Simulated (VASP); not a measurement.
# TaC (Fm-3m) in VASP: a series of runs

One crystal, TaC, is run at these levels: PBE+D3(BJ), PBEsol; tasks: relaxation of cell and atoms, single point.

Everything below comes from runs of VASP 6.6.1. Logs are shortened: lines on timing, memory, paths and dates and some standing lists are left out, and cuts for length are marked.

## (1) The structure

It takes space group Fm-3m (No. 225, cubic). The conventional cell has a = 4.468 Å, b = 4.468 Å, c = 4.468 Å, α = 90.00°, β = 90.00°, γ = 90.00°. Around Ta (site symmetry m-3m) lie 6 C at 2.23 Å. C (site symmetry m-3m) has 6 Ta at 2.23 Å as nearest neighbours.

The cell is a database's computed one.

## (2) Relaxation of cell and atoms, PBE+D3(BJ)

Contents of INCAR:

```
ALGO     = Fast           # electronic algorithm
EDIFF    = 1E-7           # SCF threshold, eV
EDIFFG   = -0.005         # ionic threshold
ENCUT    = 600            # plane-wave cutoff, eV
GGA      = PE             # functional
IBRION   = 2              # ionic algorithm
ISIF     = 3              # what is computed and relaxed
ISMEAR   = 0              # smearing method
IVDW     = 12             # dispersion correction
LASPH    = T              # aspherical terms in the spheres
LCHARG   = F              # write CHGCAR
LREAL    = F              # projectors in reciprocal space
LWAVE    = F              # write WAVECAR
NELM     = 60             # most SCF steps
NSW      = 90             # ionic steps
PREC     = Accurate       # precision mode
SIGMA    = 0.1            # smearing width, eV
```

Contents of KPOINTS:

```
k-points
0
Gamma
  16 16 16
```

Contents of POSCAR:

```
TaC
1.0
    0.0000000000      2.2338976900      2.2338976900
    2.2338976900      0.0000000000      2.2338976900
    2.2338976900      2.2338976900      0.0000000000
Ta C
1 1
Direct
    0.0000000000      0.0000000000      0.0000000000
    0.5000000000      0.5000000000      0.5000000000
```

Potentials or basis: VASP PAW PBE potentials, release 64 (Ta_pv, C).

Launch:

```console
cat potpaw_PBE.64/Ta_pv/POTCAR potpaw_PBE.64/C/POTCAR > POTCAR
mpirun -np 1 vasp_std > vasp.out
```

OUTCAR:

```text
EDIFF = 1E-7
   EDIFFG = -0.005
   ENCUT = 600
   GGA = PE
   IBRION = 2
   ISIF = 3
   ISMEAR = 0
   IVDW = 12
   LASPH = T
   LREAL = F
   NELM = 60
   NSW = 90
   PREC = Accurate
 IVDW          = 12

 ion  position               nearest neighbor table
   1  0.000  0.000  0.000-   2 2.23   2 2.23   2 2.23   2 2.23   2 2.23   2 2.23
   2  0.500  0.500  0.500-   1 2.23   1 2.23   1 2.23   1 2.23   1 2.23   1 2.23

  LATTYP: Found a face centered cubic cell.
 ALAT       =     4.4677953800

  Lattice vectors:

 A1 = (   0.0000000000,   2.2338976900,   2.2338976900)
 A2 = (   2.2338976900,   0.0000000000,   2.2338976900)
 A3 = (   2.2338976900,   2.2338976900,   0.0000000000)

Analysis of symmetry for initial positions (statically):
=====================================================================
 Subroutine PRICEL returns:
 Original cell was already a primitive cell.

 Routine SETGRP: Setting up the symmetry group for a
 face centered cubic supercell.

 Subroutine GETGRP returns: Found 48 space group operations
 (whereof 48 operations were pure point group operations)
 out of a pool of 48 trial point group operations.

The static configuration has the point symmetry O_h .

Analysis of symmetry for dynamics (positions and initial velocities):
=====================================================================
 Subroutine PRICEL returns:
 Original cell was already a primitive cell.

 Routine SETGRP: Setting up the symmetry group for a
 face centered cubic supercell.

 Subroutine GETGRP returns: Found 48 space group operations
 (whereof 48 operations were pure point group operations)
 out of a pool of 48 trial point group operations.

The dynamic configuration has the point symmetry O_h .

 Subroutine INISYM returns: Found 48 space group operations
 (whereof 48 operations are pure point group operations),
 and found     1 'primitive' translations

----------------------------------------------------------------------------------------

                                     Primitive cell

  volume of cell :      22.2956

  direct lattice vectors                    reciprocal lattice vectors
     0.000000000  2.233897690  2.233897690    -0.223824037  0.223824037  0.223824037
     2.233897690  0.000000000  2.233897690     0.223824037 -0.223824037  0.223824037
     2.233897690  2.233897690  0.000000000     0.223824037  0.223824037 -0.223824037

  length of vectors
     3.159208410  3.159208410  3.159208410     0.387674605  0.387674605  0.387674605

  position of ions in fractional coordinates (direct lattice)
     0.000000000  0.000000000  0.000000000
     0.500000000  0.500000000  0.500000000

  ion indices of the primitive-cell ions
   primitive index   ion index
                 1           1
                 2           2

----------------------------------------------------------------------------------------

 KPOINTS: k-points

Automatic generation of k-mesh.
 Grid dimensions read from file:
 generate k-points for:   16   16   16

 Generating k-lattice:

  Cartesian coordinates                     Fractional coordinates (reciprocal lattice)
    -0.013989002  0.013989002  0.013989002     0.062500000  0.000000000  0.000000000
     0.013989002 -0.013989002  0.013989002     0.000000000  0.062500000  0.000000000
     0.013989002  0.013989002 -0.013989002     0.000000000  0.000000000  0.062500000

  Length of vectors
     0.024229663  0.024229663  0.024229663

  Shift w.r.t. Gamma in fractional coordinates (k-lattice)
     0.000000000  0.000000000  0.000000000

 Subroutine IBZKPT returns following result:
 ===========================================

 Found    145 irreducible k-points:

 Following reciprocal coordinates:
            Coordinates               Weight
  0.000000  0.000000  0.000000      1.000000
  0.062500  0.000000  0.000000      8.000000
  0.125000  0.000000  0.000000      8.000000
  0.187500  0.000000  0.000000      8.000000
  0.250000  0.000000  0.000000      8.000000
  0.312500  0.000000  0.000000      8.000000
[... 16 lines left out ...]
 -0.125000  0.062500  0.000000     24.000000
 -0.062500  0.062500  0.000000     12.000000
 [... further k-points ...]
   k-points           NKPTS =    145   k-points in BZ     NKDIM =    145   number of bands    NBANDS=     11
   number of dos      NEDOS =    301   number of ions     NIONS =      2
   total plane-waves  NPLWV =  21952
   dimension x,y,z NGX =    28 NGY =   28 NGZ =   28
   dimension x,y,z NGXF=    56 NGYF=   56 NGZF=   56
   ions per type =               1   1
   NGX,Y,Z   is equivalent  to a cutoff of  14.73, 14.73, 14.73 a.u.
   NGXF,Y,Z  is equivalent  to a cutoff of  29.47, 29.47, 29.47 a.u.
 SYSTEM =  unknown system
   PREC   = accura    normal or accurate (medium, high low for compatibility)
   ISTART =      0    job   : 0-new  1-cont  2-samecut
   ICHARG =      2    charge: 1-file 2-atom 10-const
   ISPIN  =      1    spin polarized calculation?
   LNONCOLLINEAR =      F non collinear calculations
   LSORBIT =      F    spin-orbit coupling
   LASPH  =      T    aspherical Exc in radial PAW
   ENCUT  =  600.0 eV  44.10 Ry    6.64 a.u.   6.31  6.31  6.31*2*pi/ulx,y,z
   NELM   =     60;   NELMIN=  2; NELMDL= -5     # of ELM steps
   EDIFF  = 0.1E-06   stopping-criterion for ELM
   LREAL  =      F    real-space projection
   EDIFFG = -.5E-02   stopping-criterion for IOM
   NSW    =     90    number of steps for IOM
   IBRION =      2    ionic relax: 0-MD 1-quasi-New 2-CG
   NFREE  =      1    steps in history (QN), initial steepest desc. (CG)
   ISIF   =      3    stress and relaxation
   ISYM   =      2    0-nonsym 1-usesym 2-fastsym
   POTIM  = 0.5000    time-step for ionic-motion
   TEBEG  =    0.0;   TEEND  =   0.0 temperature during run
   PSTRESS=    0.0 pullay stress
   NELECT =      15.0000    total number of electrons
   NUPDOWN=      -1.0000    fix difference up-down
   EMIN   =  10.00;   EMAX   =-10.00  energy-range for DOS
   EFERMI =   0.00;   METHOD = LEGACY
   ISMEAR =     0;   SIGMA  =   0.10  broadening in eV -4-tet -1-fermi 0-gaus
   EFERMI_NEDOS =   21; number of points for ismear=-14 and -15
   IALGO  =     68    algorithm
   IMIX   =      4    mixing-type and parameters
     AMIX     =   0.40;   BMIX     =  1.00
     AMIX_MAG =   1.60;   BMIX_MAG =  1.00
  volume/ion in A,a.u.               =      11.15        75.23
  Fermi-wavevector in a.u.,A,eV,Ry     =   1.434494  2.710800 27.997689  2.057772
  Thomas-Fermi vector in A             =   2.553896
   LORBIT       =      0    0 simple, 1 ext, 2 COOP (PROOUT), +10 PAW based schemes
   GGA     = PE    functional components
   LHFCALC =     F    Hartree Fock is set to
   AEXX    =    0.0000 exact exchange contribution
   IVDW    =    12    specifies the selected vdW correction
   LEPSILON=     F    determine dielectric tensor
   LRPA    =     F    only Hartree local field effects (RPA)
 conjugate gradient relaxation of ions
 non-spin polarized calculation
 RMM-DIIS sequential band-by-band and
 Gauss-broadening in eV      SIGMA  =   0.10
  energy-cutoff  :      600.00
  volume of cell :       22.30
 maximum number of plane-waves:       757
 NGX is ok and might be reduce to    28
   NGX = 13   NGY = 13   NGZ = 13

--------------------------------------- Ionic step        1  -------------------------------------------

 number of electron      15.0000000 magnetization

 Free energy of the ion-electron system (eV)
  ---------------------------------------------------
  ext. energy  EPLUGINS =         0.00000000
  ---------------------------------------------------
  free energy    TOTEN  =       -22.20768097 eV

  energy without entropy =      -22.20603966  energy(sigma->0) =      -22.20686031

------------------------ aborting loop because EDIFF is reached ----------------------------------------

 Edisp (eV)   -0.91154

 E8    (eV) :    -0.4279

  FORCE on cell =-STRESS in cart. coord.  units (eV):
  Direction    XX          YY          ZZ          XY          YZ          ZX
  --------------------------------------------------------------------------------------
  -------------------------------------------------------------------------------------
  Total      -0.63756    -0.63756    -0.63756     0.00000     0.00000     0.00000
  in kB     -45.81515   -45.81515   -45.81515     0.00000     0.00000     0.00000
  external pressure =      -45.82 kB  Pullay stress =        0.00 kB
[... 61 lines left out ...]
  energy  without entropy=      -23.0967459943  energy(sigma->0) =      -23.09752483

--------------------------------------- Ionic step        3  -------------------------------------------

 number of electron      14.9999999 magnetization

 Free energy of the ion-electron system (eV)
  ---------------------------------------------------
  ext. energy  EPLUGINS =         0.00000000
  ---------------------------------------------------
  free energy    TOTEN  =       -22.19895777 eV

  energy without entropy =      -22.19734322  energy(sigma->0) =      -22.19815050

 E-fermi :   8.4269     XC(G=0): -13.2307

 val. band max:        8.4011153270   @ k =   0.4375   0.1875   0.0625
 cond. band min:       8.4486215294   @ k =   0.1250   0.0625   0.0000
 fundamental gap:      0.0475062025
 Fermi energy:         8.4268729984

 k-point     1 :       0.0000    0.0000    0.0000
  band No.  band energies     occupation
      1     -26.6057      2.00000
      2     -26.6057      2.00000
      3     -26.6057      2.00000
      4      -6.4066      2.00000
      5       7.1059      2.00000
      6       7.1059      2.00000
      7       7.1059      2.00000
      8       7.9666      2.00000
      9       7.9666      2.00000
     10       7.9666      2.00000
     11       9.1093      0.00000
[... 309 lines left out ...]
 k-point    24 :      -0.0625    0.0625    0.0000
  band No.  band energies     occupation
      1     -26.6759      2.00000
      2     -26.6254      2.00000
      3     -26.6080      2.00000
      4      -6.1133      2.00000
      5       5.9827      2.00000
      6       6.1735      2.00000
      7       6.3040      2.00000
      8       7.2757      2.00000
      9       8.1851      1.99937
     10       8.7686      0.00000
     11      10.0878      0.00000

 [... further k-points ...]

------------------------ aborting loop because EDIFF is reached ----------------------------------------

 Edisp (eV)   -0.92473

 E8    (eV) :    -0.4342

  FORCE on cell =-STRESS in cart. coord.  units (eV):
  Direction    XX          YY          ZZ          XY          YZ          ZX
  --------------------------------------------------------------------------------------
  -------------------------------------------------------------------------------------
  Total      -0.00568    -0.00568    -0.00568     0.00000     0.00000    -0.00000
  in kB      -0.41377    -0.41377    -0.41377     0.00000     0.00000    -0.00000
  external pressure =       -0.41 kB  Pullay stress =        0.00 kB
[... 17 lines left out ...]
  FREE ENERGIE OF THE ION-ELECTRON SYSTEM (eV)
  ---------------------------------------------------
  free  energy   TOTEN  =       -23.1236899136 eV

  energy  without entropy=      -23.1220753663  energy(sigma->0) =      -23.12288264

 reached required accuracy - stopping structural energy minimisation
```

Run time: 80 s. Hardware: 1 thread of AMD EPYC 9R45 (Zen 5), shared host; peak memory 0.18 GiB.

Results:

```
Free energy                            : -23.1237 eV
Relaxed volume                         : 11.00 Å³/atom
Relaxed cell                           : a = 3.145 Å, b = 3.145 Å, c = 3.145 Å, α = 60.00°, β = 60.00°, γ = 60.00°
Space group after relaxing (to 0.05 Å) : Fm-3m (No. 225)
Energy gained by relaxing              : 2.2 meV/atom
Ionic steps                            : 3
Pressure after relaxing                : 0.0 GPa
Band gap on the k mesh                 : none (metal or under the smearing width)
Dispersion energy per atom             : -0.462 eV
```

Step by step:
```csv
step,energy change (eV),largest force (eV/Å),pressure (GPa),volume (Å³)
1,0.0000,0.0000,-4.58,22.30
2,0.0209,0.0000,11.88,21.28
3,-0.0045,0.0000,-0.04,21.99
```

Final structure:
```cif
data_structure
_symmetry_space_group_name_H-M 'P 1'
_symmetry_Int_Tables_number 1
_cell_length_a 3.1448
_cell_length_b 3.1448
_cell_length_c 3.1448
_cell_angle_alpha 60.000
_cell_angle_beta 60.000
_cell_angle_gamma 60.000
_cell_volume 21.99
loop_
_atom_site_label
_atom_site_type_symbol
_atom_site_fract_x
_atom_site_fract_y
_atom_site_fract_z
_atom_site_occupancy
Ta1 Ta 0.00000 0.00000 0.00000 1
C1 C 0.50000 0.50000 0.50000 1
```

Caveat: pairwise dispersion overbinds metals, which lowers pressure and volume.

[end of part 1 of 2]

The «fundamental gap» in VASP's log is the distance between the sampled levels on either side of the Fermi energy, which even a metal has on a finite mesh.

In VASP's log, the TOTEN of an electronic step leaves out the dispersion correction, which the final TOTEN includes.
